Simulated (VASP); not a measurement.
# Al3Pd (Pm-3m) in VASP: phonons with PBE

Aim: the phonons of Al3Pd with PBE.

Everything below comes from runs of VASP 6.6.1. Logs are shortened: lines on timing, memory, paths and dates and some standing lists are left out, and cuts for length are marked.

### 1 Starting point

It takes space group Pm-3m (No. 221, cubic). Conventional cell: a = 3.947 Å, b = 3.947 Å, c = 3.947 Å, α = 90.00°, β = 90.00°, γ = 90.00°. Around Pd (site symmetry m-3m) lie 12 Al at 2.79 Å. Al (site symmetry 4/mmm) has 4 Pd at 2.79 Å and 8 Al at 2.79 Å as nearest neighbours.

The cell comes from a database or a generator and needn't be the stable form of this composition.

### 2 Phonons, PBE

Input file POSCAR:

```
Al3Pd
1.0
    3.9469100000      0.0000000000      0.0000000000
    0.0000000000      3.9469100000      0.0000000000
    0.0000000000      0.0000000000      3.9469100000
Pd Al
1 3
Direct
    0.0000000000      0.0000000000      0.0000000000
    0.5000000000      0.5000000000      0.0000000000
    0.5000000000      0.0000000000      0.5000000000
    0.0000000000      0.5000000000      0.5000000000
```

Input file INCAR.step1:

```
PREC     = Accurate       # precision mode
ENCUT    = 600            # plane-wave cutoff, eV
EDIFF    = 1E-8           # SCF threshold, eV
ISMEAR   = -1             # smearing method
SIGMA    = 0.05           # smearing width, eV
LREAL    = False          # projectors in reciprocal space
LASPH    = True           # aspherical terms in the spheres
NELM     = 60             # most SCF steps
ALGO     = Normal         # electronic algorithm
ISIF     = 3              # what is computed and relaxed
LWAVE    = False          # write WAVECAR
LCHARG   = False          # write CHGCAR
GGA      = PE             # functional
IBRION   = 2              # ionic algorithm
NSW      = 40             # ionic steps
EDIFFG   = -0.002         # ionic threshold
KPAR     = 2
```

Input file INCAR.step2:

```
PREC     = Accurate       # precision mode
ENCUT    = 600            # plane-wave cutoff, eV
EDIFF    = 1E-8           # SCF threshold, eV
ISMEAR   = -1             # smearing method
SIGMA    = 0.05           # smearing width, eV
LREAL    = False          # projectors in reciprocal space
LASPH    = True           # aspherical terms in the spheres
NELM     = 60             # most SCF steps
ALGO     = Normal         # electronic algorithm
ISIF     = 2              # what is computed and relaxed
LWAVE    = False          # write WAVECAR
LCHARG   = False          # write CHGCAR
GGA      = PE             # functional
IBRION   = 6              # ionic algorithm
NFREE    = 2            
POTIM    = 0.015          # step
NSW      = 1              # ionic steps
KPAR     = 2
```

Input file KPOINTS:

```
Automatic mesh
0
Gamma
  8 8 8
```

Potentials or basis: VASP PAW PBE potentials, release 64 (Pd, Al).

Run with:

```console
> cat potpaw_PBE.64/Pd/POTCAR potpaw_PBE.64/Al/POTCAR > POTCAR
> cp INCAR.step1 INCAR
> mpirun -np 2 vasp_std > vasp.out
> cp CONTCAR POSCAR
> cp INCAR.step2 INCAR
> mpirun -np 2 vasp_std > vasp.out
```

OUTCAR:

```text
PREC = Accurate
   ENCUT = 600
   EDIFF = 1E-8
   ISMEAR = -1
   LREAL = False
   LASPH = True
   NELM = 60
   ISIF = 2
   GGA = PE
   IBRION = 6
   NFREE = 2
   POTIM = 0.015
   NSW = 1

 ion  position               nearest neighbor table
   1  0.000  0.000  0.000-   2 2.80   3 2.80   4 2.80   3 2.80   4 2.80   2 2.80   4 2.80   4 2.80
                             2 2.80   3 2.80   3 2.80   2 2.80
   2  0.500  0.500  0.000-   1 2.80   3 2.80   4 2.80   3 2.80   4 2.80   1 2.80   3 2.80   3 2.80
                             1 2.80   4 2.80   4 2.80   1 2.80
   3  0.500  0.000  0.500-   1 2.80   2 2.80   4 2.80   1 2.80   2 2.80   2 2.80   4 2.80   2 2.80
                             1 2.80   4 2.80   1 2.80   4 2.80
   4  0.000  0.500  0.500-   1 2.80   2 2.80   3 2.80   1 2.80   2 2.80   1 2.80   3 2.80   1 2.80
                             2 2.80   3 2.80   2 2.80   3 2.80

  LATTYP: Found a simple cubic cell.
 ALAT       =     3.9573656669

  Lattice vectors:

 A1 = (   3.9573656669,   0.0000000000,   0.0000000000)
 A2 = (   0.0000000000,   3.9573656669,   0.0000000000)
 A3 = (   0.0000000000,   0.0000000000,   3.9573656669)

Analysis of symmetry for initial positions (statically):
=====================================================================
 Subroutine PRICEL returns:
 Original cell was already a primitive cell.

 Routine SETGRP: Setting up the symmetry group for a
 simple cubic supercell.

 Subroutine GETGRP returns: Found 48 space group operations
 (whereof 48 operations were pure point group operations)
 out of a pool of 48 trial point group operations.

The static configuration has the point symmetry O_h .

Analysis of symmetry for dynamics (positions and initial velocities):
=====================================================================
 Subroutine PRICEL returns:
 Original cell was already a primitive cell.

 Routine SETGRP: Setting up the symmetry group for a
 simple cubic supercell.

 Subroutine GETGRP returns: Found 48 space group operations
 (whereof 48 operations were pure point group operations)
 out of a pool of 48 trial point group operations.

The dynamic configuration has the point symmetry O_h .

 Subroutine INISYM returns: Found 48 space group operations
 (whereof 48 operations are pure point group operations),
 and found     1 'primitive' translations

----------------------------------------------------------------------------------------

                                     Primitive cell

  volume of cell :      61.9753

  direct lattice vectors                    reciprocal lattice vectors
     3.957365667  0.000000000  0.000000000     0.252693353  0.000000000  0.000000000
     0.000000000  3.957365667  0.000000000     0.000000000  0.252693353  0.000000000
     0.000000000  0.000000000  3.957365667     0.000000000  0.000000000  0.252693353

  length of vectors
     3.957365667  3.957365667  3.957365667     0.252693353  0.252693353  0.252693353

  position of ions in fractional coordinates (direct lattice)
     0.000000000  0.000000000  0.000000000
     0.500000000  0.500000000  0.000000000
     0.500000000  0.000000000  0.500000000
     0.000000000  0.500000000  0.500000000

  ion indices of the primitive-cell ions
   primitive index   ion index
                 1           1
                 2           2
                 3           3
                 4           4

----------------------------------------------------------------------------------------

 KPOINTS: Automatic mesh

Automatic generation of k-mesh.
 Grid dimensions read from file:
 generate k-points for:    8    8    8

[... 80 lines left out ...]
   IALGO  =     38    algorithm
   IMIX   =      4    mixing-type and parameters
     AMIX     =   0.40;   BMIX     =  1.00
     AMIX_MAG =   1.60;   BMIX_MAG =  1.00
  volume/ion in A,a.u.               =      15.49       104.56
  Fermi-wavevector in a.u.,A,eV,Ry     =   1.103875  2.086021 16.579240  1.218540
  Thomas-Fermi vector in A             =   2.240339
   LORBIT       =      0    0 simple, 1 ext, 2 COOP (PROOUT), +10 PAW based schemes
   GGA     = PE    functional components
   LHFCALC =     F    Hartree Fock is set to
   AEXX    =    0.0000 exact exchange contribution
   IVDW    =     0    specifies the selected vdW correction
   LEPSILON=     F    determine dielectric tensor
   LRPA    =     F    only Hartree local field effects (RPA)
 finite differences with symmetry
 non-spin polarized calculation
  energy-cutoff  :      600.00
  volume of cell :       61.98
 maximum number of plane-waves:      2103
 NGX is ok and might be reduce to    32
   NGX = 15   NGY = 15   NGZ = 15

--------------------------------------- Ionic step        1  -------------------------------------------

 number of electron      19.0000004 magnetization

 Free energy of the ion-electron system (eV)
  ---------------------------------------------------
  entropy T*S    EENTRO =        -0.01405069
  ext. energy  EPLUGINS =         0.00000000
  ---------------------------------------------------
  free energy    TOTEN  =       -17.83755357 eV

  energy without entropy =      -17.82350288  energy(sigma->0) =      -17.83052822

------------------------ aborting loop because EDIFF is reached ----------------------------------------

  FORCE on cell =-STRESS in cart. coord.  units (eV):
  Direction    XX          YY          ZZ          XY          YZ          ZX
  --------------------------------------------------------------------------------------
  -------------------------------------------------------------------------------------
  Total        0.0029052      0.0029052      0.0029052      0.0000000      0.0000000     -0.0000000
  in kB        0.0751051      0.0751051      0.0751051      0.0000000      0.0000000     -0.0000000
  external PRESSURE =       0.0751051 kB  Pullay stress =       0.0000000 kB
[... 215 lines left out ...]
--------------------------------------- Ionic step        7  -------------------------------------------

 number of electron      19.0000004 magnetization

 Free energy of the ion-electron system (eV)
  ---------------------------------------------------
  entropy T*S    EENTRO =        -0.01405234
  ext. energy  EPLUGINS =         0.00000000
  ---------------------------------------------------
  free energy    TOTEN  =       -17.83688903 eV

  energy without entropy =      -17.82283669  energy(sigma->0) =      -17.82986286

 E-fermi :   9.1620     XC(G=0): -11.0332

 val. band max:        9.0901197017   @ k =   0.5000   0.1250   0.1250
 cond. band min:       9.1743532817   @ k =   0.1250   0.3750   0.3750
 fundamental gap:      0.0842335800
 Fermi energy:         9.1620020097

 k-point     1 :       0.0000    0.0000    0.0000
  band No.  band energies     occupation
      1      -1.8112      2.00000
      2       4.2064      2.00000
      3       4.2065      2.00000
      4       5.5526      2.00000
      5       5.5526      2.00000
      6       5.5527      2.00000
      7       6.9066      2.00000
      8       6.9066      2.00000
      9       6.9069      2.00000
     10       9.2953      0.13006
     11      10.9354      0.00000
     12      10.9355      0.00000
     13      14.9892      0.00000
[... 354 lines left out ...]
  band No.  band energies     occupation
      1       1.3470      2.00000
      2       2.3004      2.00000
      3       3.3906      2.00000
      4       4.1314      2.00000
      5       5.0262      2.00000
      6       5.0805      2.00000
      7       6.0890      2.00000
      8       6.6697      2.00000
      9       6.7023      2.00000
     10       9.5121      0.00182
     11      10.5921      0.00000
     12      11.6313      0.00000
     13      13.1295      0.00000

 [... further k-points ...]

------------------------ aborting loop because EDIFF is reached ----------------------------------------

  FORCE on cell =-STRESS in cart. coord.  units (eV):
  Direction    XX          YY          ZZ          XY          YZ          ZX
  --------------------------------------------------------------------------------------
  -------------------------------------------------------------------------------------
  Total        0.0050563      0.0050563      0.0057159      0.0000000      0.0000000      0.0000000
  in kB        0.1307140      0.1307140      0.1477659      0.0000000      0.0000000      0.0000000
  external PRESSURE =       0.1363979 kB  Pullay stress =       0.0000000 kB
[... 19 lines left out ...]
  FREE ENERGIE OF THE ION-ELECTRON SYSTEM (eV)
  ---------------------------------------------------
  free  energy   TOTEN  =       -17.8368890327 eV

  energy  without entropy=      -17.8228366920  energy(sigma->0) =      -17.82986286

 INTERNAL STRAIN TENSORS FROM DISPLACED ATOMS
 ============================================

 INTERNAL STRAIN TENSOR FOR ION    1 for displacements in x,y,z  (eV/Angst):
          X           Y           Z          XY          YZ          ZX
  --------------------------------------------------------------------------------
  x     0.00000     0.00000     0.00000     0.00000     0.00000     0.00000
  y     0.00000     0.00000     0.00000     0.00000     0.00000     0.00000
  z     0.00000     0.00000     0.00000     0.00000     0.00000     0.00000

 INTERNAL STRAIN TENSOR FOR ION    4 for displacements in x,y,z  (eV/Angst):
          X           Y           Z          XY          YZ          ZX
  --------------------------------------------------------------------------------
  x     0.00000     0.00000     0.00000     0.00000     0.00000     0.00000
  y     0.00000     0.00000     0.00000     0.00000     0.00000     0.00000
  z     0.00000     0.00000     0.00000     0.00000     0.00000     0.00000

 Eigenvectors and eigenvalues of the dynamical matrix
 ----------------------------------------------------

   1 f  =    9.596161 THz    60.294455 2PiTHz  320.093462 cm-1    39.686513 meV
             X         Y         Z           dx          dy          dz
      0.000000  0.000000  0.000000    -0.027440    0.086188   -0.000000
      1.978683  1.978683  0.000000     0.140855   -0.442428    0.000000
      1.978683  0.000000  1.978683     0.140855    0.713482    0.000000
      0.000000  1.978683  1.978683    -0.227150   -0.442428    0.000000
[... 71 lines left out ...]
  12 f/i=    0.004167 THz     0.026185 2PiTHz    0.139009 cm-1     0.017235 meV
             X         Y         Z           dx          dy          dz
      0.000000  0.000000  0.000000    -0.112420   -0.015029   -0.746136
      1.978683  1.978683  0.000000    -0.056431   -0.007544   -0.374361
      1.978683  0.000000  1.978683    -0.056431   -0.007541   -0.374533
      0.000000  1.978683  1.978683    -0.056405   -0.007544   -0.374533

 ELASTIC MODULI CONTR FROM IONIC RELAXATION (kBar)
 Direction    XX          YY          ZZ          XY          YZ          ZX
 --------------------------------------------------------------------------------
 XX           0.0000      0.0000      0.0000      0.0000      0.0000      0.0000
 YY           0.0000      0.0000      0.0000      0.0000      0.0000      0.0000
 ZZ           0.0000      0.0000      0.0000      0.0000      0.0000      0.0000
 XY           0.0000      0.0000      0.0000      0.0000      0.0000      0.0000
 YZ           0.0000      0.0000      0.0000      0.0000      0.0000      0.0000
 ZX           0.0000      0.0000      0.0000      0.0000      0.0000      0.0000
 --------------------------------------------------------------------------------
```

Run time: 2.5 min. Hardware: 2 MPI ranks of Intel Xeon Platinum 8259CL at 2.50GHz (Skylake/Cascade Lake), shared host; peak memory 0.33 GiB.

Results:

* Relaxed volume: 15.49 Å³/atom
* Relaxed cell: a = 3.957 Å, b = 3.957 Å, c = 3.957 Å, α = 90.00°, β = 90.00°, γ = 90.00°
* Space group after relaxing (to 0.05 Å): Pm-3m (No. 221)
* Highest phonon frequency at Γ, LO-TO splitting left out: 320 cm⁻¹

The path:
```tsv
step	energy change (eV)	largest force (eV/Å)	pressure (GPa)	volume (Å³)
1	0.0000	0.0000	0.90	61.49
2	-0.0009	0.0000	-0.48	62.25
3	-0.0014	0.0000	0.01	61.98
```

Final structure:
```cif
data_structure
_symmetry_space_group_name_H-M 'P 1'
_symmetry_Int_Tables_number 1
_cell_length_a 3.9574
_cell_length_b 3.9574
_cell_length_c 3.9574
_cell_angle_alpha 90.000
_cell_angle_beta 90.000
_cell_angle_gamma 90.000
_cell_volume 61.98
loop_
_atom_site_label
_atom_site_type_symbol
_atom_site_fract_x
_atom_site_fract_y
_atom_site_fract_z
_atom_site_occupancy
Pd1 Pd 0.00000 0.00000 0.00000 1
Al1 Al 0.50000 0.50000 0.00000 1
Al2 Al 0.50000 0.00000 0.50000 1
Al3 Al 0.00000 0.50000 0.50000 1
```

Phonon frequencies in cm⁻¹ (negative: imaginary):
```csv
q point,frequencies
"(0.000, 0.000, 0.000)",0 0 0 85 85 85 209 209 209 320 320 320
```

A second look at the settings:

There is a warning in the output of the VASP run above:

```
Your highest band is occupied at some k-points! Unless you are
performing a calculation for an insulator or semiconductor, without
unoccupied bands, you have included TOO FEW BANDS!! Please increase
the parameter NBANDS in file INCAR to ensure that the highest band
is unoccupied at all k-points. It is always recommended to include
a few unoccupied bands to accelerate the convergence of
molecular-dynamics runs (even for insulators or semiconductors),
since the presence of unoccupied bands improves wavefunction
prediction and helps to suppress 'band-crossings'.
```

With 13 bands the highest one wasn't always empty. A run without an empty band can't tell whether further states should be occupied, and if they should, its results are off.

So the calculation was run again with this line in the INCAR, and nothing else changed:

```
NBANDS = 19
```

The warning no longer appears.

|  | first run | second run |
| --- | --- | --- |
| lowest mode of the calculated cell (cm⁻¹) | 0 | 0 |
| highest mode of the calculated cell (cm⁻¹) | 320 | 320 |

Here the values hardly move, which could only be known by checking.

Both runs used VASP 6.6.1, the later one in a build with local bug fixes. The second took 216 s on one core of an Intel Xeon 6975P-C, on a shared host.
